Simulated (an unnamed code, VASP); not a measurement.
**RuSe2 in two plane-wave programs**

One calculation is typed for both programs; each brings its own data sets and cutoff. How far apart do they land? The cell is taken from a series of VASP runs on this material, whose earlier steps may have relaxed, scaled or displaced it; both programs get it as it stands. Other levels of theory on this material are compared in a session of their own.

Program: the unnamed code. Level of theory: plane waves, with VASP 6.6.1 beside it; single point at PBEsol, spin-orbit coupling. Results are calculated unless marked as measured.

### Step 1. Set-up

It takes space group Pa-3 (No. 205, cubic). The conventional cell has a = 5.934 Å, b = 5.934 Å, c = 5.934 Å, α = 90.00°, β = 90.00°, γ = 90.00°. Ru has 6 Se at 2.47 Å nearest. Nearest to Se lie 3 Ru at 2.47 Å and 1 Se at 2.49 Å. Farther neighbours and most contacts between anions are not listed.

### Step 2. The unnamed code: single point, PBEsol, spin-orbit coupling

The unnamed code runs on its fully relativistic PAW (standard-fr) files.

A single point gives forces, pressure and levels at one fixed geometry, so differences don't come from the geometry; what else differs is listed under the comparison.

input.yaml

```yaml
crystal:
  lattice:
    - [5.9336, 0.0, 0.0]
    - [0.0, 5.9336, 0.0]
    - [0.0, 0.0, 5.9336]
  atoms:
    - { symbol: Ru, position: [0.0, 0.0, 0.0] }
    - { symbol: Ru, position: [0.5, 0.0, 0.5] }
    - { symbol: Ru, position: [0.5, 0.5, 0.0] }
    - { symbol: Ru, position: [0.0, 0.5, 0.5] }
    - { symbol: Se, position: [0.3786884965, 0.3786884965, 0.3786884965] }
    - { symbol: Se, position: [0.1213115035, 0.6213115035, 0.8786884965] }
    - { symbol: Se, position: [0.8786884965, 0.1213115035, 0.6213115035] }
    - { symbol: Se, position: [0.6213115035, 0.8786884965, 0.1213115035] }
    - { symbol: Se, position: [0.6213115035, 0.6213115035, 0.6213115035] }
    - { symbol: Se, position: [0.8786884965, 0.3786884965, 0.1213115035] }
    - { symbol: Se, position: [0.1213115035, 0.8786884965, 0.3786884965] }
    - { symbol: Se, position: [0.3786884965, 0.1213115035, 0.8786884965] }
hamiltonian:
  xc: pbesol
  pseudopotentials: { kind: paw_fr }
magnetization:
  noncollinear: true
  spin_orbit: true
kpoints:
  mp_grid: { grid: [6, 6, 6] }
scf:
  occupations: { method: gaussian, width: 0.02 }
  n_extra_bands: 14
output:
  forces: true
  stress: true
  eigenvalues: true
```

Run with:

```bash
> dft run input.yaml --threads 4 --pin off --max-ram 9216MiB --backend cpu --events-out ev --progress --plain --runs-dir out
```

Numbers of over 12 decimals in the logs are rounded to 6 here.

Log:

```text
scf.n_extra_bands = 14 over 192 filled bands (N_el = 192.0): the run solves 206 bands
Engine: dft, aarch64-unknown-linux-gnu
Pseudopotentials: kind: paw_fr
Pseudopotential: Ru, paw_fr, valence charge 16, recommended cutoff 420 eV (normal), Ru.paw#standard-fr
Pseudopotential: Se, paw_fr, valence charge 16, recommended cutoff 420 eV (normal), Se.paw#standard-fr
Functional definition: PBEsol
  exchange = pbesol_x
  correlation = pbesol_c
non-collinear run that drives no moment, with spin-orbit: no starting moment large enough to seed its density (crystal.atoms[].spin), no starting occupations that ask for one, no magnetisation constraint and no magnetic field, so the semilocal B_xc is pinned to zero
Crystal: 12 atoms, lattice volume = 208.908 Å³
Basis set: ecut = 420 eV, 4067 PW (Γ), exchange–correlation on 80×80×80 points (8 copies of the dense FFT grid, shifted against one another)
Bands: 206, of which v1, the nominal top of the filled ones, is band 192 counted from 1 (191 counted from 0)
Symmetry: 24 space group operations + 24 with time reversal
Magnetic group: BNS 205.34 (UNI 1536), of the structure as read, at distance tolerance 5.9e-5 Å
k-points: 24 of 216
Projection manifold: j_resolved (fully-relativistic pseudo-atomic orbitals)
Non-local potential: Ru, projectors of the file, l = 0: 3, l = 1: 4, l = 2: 4, l = 3: 2
Non-local potential: Se, projectors of the file, l = 0: 2, l = 1: 4, l = 2: 6, l = 3: 2
PAW form: soft (Blöchl's): semilocal exchange-correlation on the pseudo side does not see the compensation charge
PAW frozen core: Ru, regenerated for the run's functional, and the local potential with it (the file was generated under x = pbe(κ = 0.804, μ = 0.219515), c = pbe(β = 0.066725))
PAW frozen core: Se, regenerated for the run's functional, and the local potential with it (the file was generated under x = pbe(κ = 0.804, μ = 0.219515), c = pbe(β = 0.066725))
PAW one-centre angular grid: Ru, 590 points (default); XC on 64 Gauss nodes
PAW one-centre angular grid: Se, 590 points (default); XC on 96 Gauss nodes
Initial density: superposition of atomic densities (chi_scale 0.1, normalization cell, long waves kept (reshape's long-wave potential 0.00 eV rms))
Initial wavefunctions: pseudopotential atomic-orbital guess
Functional: x = pbesol(κ = 0.804, μ = 0.123457), c = pbesol(β = 0.046)
SCF iter   1: F=—  HF=-66674.876367 eV  |F-HF|=—  |Δ(HF+E_count)|=         —  Δρ=6.31e-2  dr2=7.42e0  dr2_m=0.00e0 (ungated)  ethr=3.10e-3  |M|=0.00e0 ∫|m|=0.00e0 μB  |m|>n=0.0e0 m-floor=0.0e0 τ_xc=0.0e0  β_m=0.30  ⟨swp⟩=5.1  Hψ=10359  notcnv=0
preconditioner: auto → Resta (q_TF=auto, 2.690 Å⁻¹)  ε∞=11.3  [insulator: Δε(μ)=0.815 eV  Ē_g=7.152 eV  σ=0.020 eV  W_gap=1.00  n_scr=80 (ndim 8)  ℏωp=23.0 eV  f_vac=0.000  D(μ)=0.00/eV (n_scr^D=0)  ε∞_Penn≈11.3]
spin=Noncollinear: Resta preconditioning applied to the charge; magnetization (m_x, m_y, m_z) channels mix plain (no charge-response kernel on spin).
SCF iter   2: F=—  HF=-66673.835585 eV  |F-HF|=—  |Δ(HF+E_count)|=    1.04e0  Δρ=4.55e-2  dr2=2.91e0  dr2_m=0.00e0 (ungated)  ethr=3.10e-3  |M|=0.00e0 ∫|m|=0.00e0 μB  |m|>n=0.0e0 m-floor=0.0e0 τ_xc=0.0e0  β_m=0.55  ⟨swp⟩=2.0  Hψ=3151  notcnv=0  defer=166
SCF iter   3: F=—  HF=-66673.063392 eV  |F-HF|=—  |Δ(HF+E_count)|=   7.72e-1  Δρ=1.45e-2  dr2=4.71e-1  dr2_m=0.00e0 (ungated)  ethr=1.51e-3  |M|=0.00e0 ∫|m|=0.00e0 μB  |m|>n=0.0e0 m-floor=0.0e0 τ_xc=0.0e0  β_m=0.59  ⟨swp⟩=2.8  Hψ=3423  notcnv=0  defer=174
SCF iter   4: F=—  HF=-66672.947139 eV  |F-HF|=—  |Δ(HF+E_count)|=   1.16e-1  Δρ=3.50e-3  dr2=1.03e-2  dr2_m=0.00e0 (ungated)  ethr=2.45e-4  |M|=0.00e0 ∫|m|=0.00e0 μB  |m|>n=0.0e0 m-floor=0.0e0 τ_xc=0.0e0  β_m=0.79  ⟨swp⟩=2.9  Hψ=3602  notcnv=0  defer=174
SCF iter   5: F=—  HF=-66672.950367 eV  |F-HF|=—  |Δ(HF+E_count)|=   3.23e-3  Δρ=6.25e-4  dr2=1.33e-3  dr2_m=0.00e0 (ungated)  ethr=5.35e-6  |M|=0.00e0 ∫|m|=0.00e0 μB  |m|>n=0.0e0 m-floor=0.0e0 τ_xc=0.0e0  β_m=0.84  ⟨swp⟩=2.0  Hψ=3822  notcnv=0  defer=178
SCF iter   6: F=—  HF=-66672.950268 eV  |F-HF|=—  |Δ(HF+E_count)|=   9.98e-5  Δρ=1.92e-4  dr2=8.67e-5  dr2_m=0.00e0 (ungated)  ethr=6.94e-7  |M|=0.00e0 ∫|m|=0.00e0 μB  |m|>n=0.0e0 m-floor=0.0e0 τ_xc=0.0e0  β_m=0.83  ⟨swp⟩=2.0  Hψ=4613  notcnv=0  defer=178
SCF iter   7: F=—  HF=-66672.950055 eV  |F-HF|=—  |Δ(HF+E_count)|=   2.13e-4  Δρ=8.28e-5  dr2=1.96e-5  dr2_m=0.00e0 (ungated)  ethr=4.51e-8  |M|=0.00e0 ∫|m|=0.00e0 μB  |m|>n=0.0e0 m-floor=0.0e0 τ_xc=0.0e0  β_m=0.85  ⟨swp⟩=2.1  Hψ=4546  notcnv=0  defer=178
SCF iter   8: F=—  HF=-66672.950053 eV  |F-HF|=—  |Δ(HF+E_count)|=   2.20e-6  Δρ=1.57e-5  dr2=5.59e-7  dr2_m=0.00e0 (ungated)  ethr=1.02e-8  |M|=0.00e0 ∫|m|=0.00e0 μB  |m|>n=0.0e0 m-floor=0.0e0 τ_xc=0.0e0  β_m=0.92  ⟨swp⟩=2.0  Hψ=3211  notcnv=0  defer=178
SCF iter   9: F=-66672.950053 eV  HF=-66672.950053 eV  |F-HF|=7.95e-9  |Δ(HF+E_count)|=   1.29e-8  Δρ=3.25e-6  dr2=3.03e-8  dr2_m=0.00e0 (ungated)  ethr=5.21e-11  |M|=0.00e0 ∫|m|=0.00e0 μB  |m|>n=0.0e0 m-floor=0.0e0 τ_xc=0.0e0  ⟨swp⟩=8.3  Hψ=11006  notcnv=0
SCF 1 converged in 9 iterations: F = -66672.950053 eV  dr2 = 3.03e-8
  greatest PAW one-centre occupation: 0.999 electrons in one spin orbital (limit 2), on the Se atom at site 5 (counted from 0), in its partial waves of l = 2
SCF converged after 9 iterations
Magnetization: |M| = 0.0000 μB,  M = (+0.0000, +0.0000, +0.0000) μB
Absolute magnetization: 0.0000 μB (∫|m|)
  site 0: m = (+0.0000, +0.0000, +0.0000) μB, |m| = 0.0000 μB  (R = 1.02 Å)
  site 1: m = (+0.0000, +0.0000, +0.0000) μB, |m| = 0.0000 μB  (R = 1.02 Å)
  site 2: m = (+0.0000, +0.0000, +0.0000) μB, |m| = 0.0000 μB  (R = 1.02 Å)
  site 3: m = (+0.0000, +0.0000, +0.0000) μB, |m| = 0.0000 μB  (R = 1.02 Å)
  site 4: m = (+0.0000, +0.0000, +0.0000) μB, |m| = 0.0000 μB  (R = 1.02 Å)
  site 5: m = (+0.0000, +0.0000, +0.0000) μB, |m| = 0.0000 μB  (R = 1.02 Å)
  site 6: m = (+0.0000, +0.0000, +0.0000) μB, |m| = 0.0000 μB  (R = 1.02 Å)
  site 7: m = (+0.0000, +0.0000, +0.0000) μB, |m| = 0.0000 μB  (R = 1.02 Å)
  site 8: m = (+0.0000, +0.0000, +0.0000) μB, |m| = 0.0000 μB  (R = 1.02 Å)
  site 9: m = (+0.0000, +0.0000, +0.0000) μB, |m| = 0.0000 μB  (R = 1.02 Å)
  site 10: m = (+0.0000, +0.0000, +0.0000) μB, |m| = 0.0000 μB  (R = 1.02 Å)
  site 11: m = (+0.0000, +0.0000, +0.0000) μB, |m| = 0.0000 μB  (R = 1.02 Å)
Free energy (F): -66672.950053 eV
Harris-Foulkes:  -66672.950053 eV  (|F-HF|=7.95e-9)
Internal energy: -66672.950053 eV  (E = F + TS)
E sigma→0 (E₀):  -66672.950053 eV
Fermi energy:    14.429616 eV
--- Per-component energies (eV) ---
  E_band       = -3060.639869
  E_kinetic    = 3018.984665
  E_local      = -22643.900190  (includes V_loc(G=0)·N_el)
  E_nonlocal   = -3340.602394
  E_hartree    = 10411.615758
  E_xc         = -1588.781252
  E_vxc        = -1745.888597  (∫ρ·V_xc dr)
  E_paw        = -28563.284750  (= ΣΔE_a)
  E_vpaw       = 827.545193  (= ΣTr[D̂ρ^β])
  E_aug_tail   = -0.005427  (compensation charges beyond the density's cutoff)
  E_ewald      = -23976.092855
  E_core_change = 9.116393  (= ΣΔE_core)
  E_smearing   = -0.000000  (= −TS)
  E_closure    = 0.000000  (closes the sum)
  Σ components = -66672.950053   (vs F -66672.950053, Δ=0.00e0)
--- Forces (eV/Å), atoms counted from 1 ---
  atom   1  Ru     0.00000000    -0.00000000     0.00000000
  atom   2  Ru     0.00000000    -0.00000000    -0.00000000
  atom   3  Ru    -0.00000000    -0.00000000     0.00000000
  atom   4  Ru     0.00000000    -0.00000000    -0.00000000
  atom   5  Se     0.00192010     0.00192010     0.00192010
  atom   6  Se    -0.00192010    -0.00192010     0.00192010
  atom   7  Se     0.00192010    -0.00192010    -0.00192010
  atom   8  Se    -0.00192010     0.00192010    -0.00192010
  atom   9  Se    -0.00192010    -0.00192010    -0.00192010
  atom  10  Se     0.00192010     0.00192010    -0.00192010
  atom  11  Se    -0.00192010     0.00192010     0.00192010
  atom  12  Se     0.00192010    -0.00192010     0.00192010
  max |Σ_I F_I| component: 8.89e-18 eV/Å
--- Stress (GPa, compression-positive) ---
       -1.217543       0.000000       0.000000
        0.000000      -1.217543       0.000000
        0.000000       0.000000      -1.217543
  P = ⅓ Tr σ = -1.2175 GPa (-12.175 kbar)
--- Band table (eV; the first three rows and the last of 24) ---
  k-point 0: bands = [... 188 lower, 14.0036, 14.0036, 14.0743, 14.0743, 14.5203, 14.5203, 16.1895, 16.1895, ... 10 higher]
  k-point 1: bands = [... 188 lower, 14.0606, 14.0606, 14.1347, 14.1347, 14.8738, 14.8738, 16.0820, 16.0820, ... 10 higher]
  k-point 2: bands = [... 188 lower, 14.2068, 14.2068, 14.3351, 14.3351, 15.5485, 15.5485, 15.9108, 15.9108, ... 10 higher]
  k-point 23: bands = [... 188 lower, 13.6272, 13.6272, 13.6272, 13.6272, 15.9372, 15.9372, 15.9372, 15.9372, ... 10 higher]
```

Run time: 93 s. Hardware: 4 threads of Arm Neoverse V1, shared host; peak memory 3.4 GiB.

The column dr2 measures how far the density is from self-consistency, as an energy; F and HF (Harris–Foulkes) agree once it is small.

The run ends at a pressure of -1.22 GPa, with forces up to 0.0033 eV/Å.

(Part 1 of 2 ends here.)

[Lines on the potential files, build, host, timing and source positions are cut from VASP's logs without a mark.]

[Logs are printed without paths, hosts, clocks, repeated set-up lines and the standing remarks that a program may print on its own settings, such as how far it seeks lower states.]

[Hosts, paths, dates, database ids (printed as entryN), source tags and the programs' standing remarks are cut or masked in the printed files.]
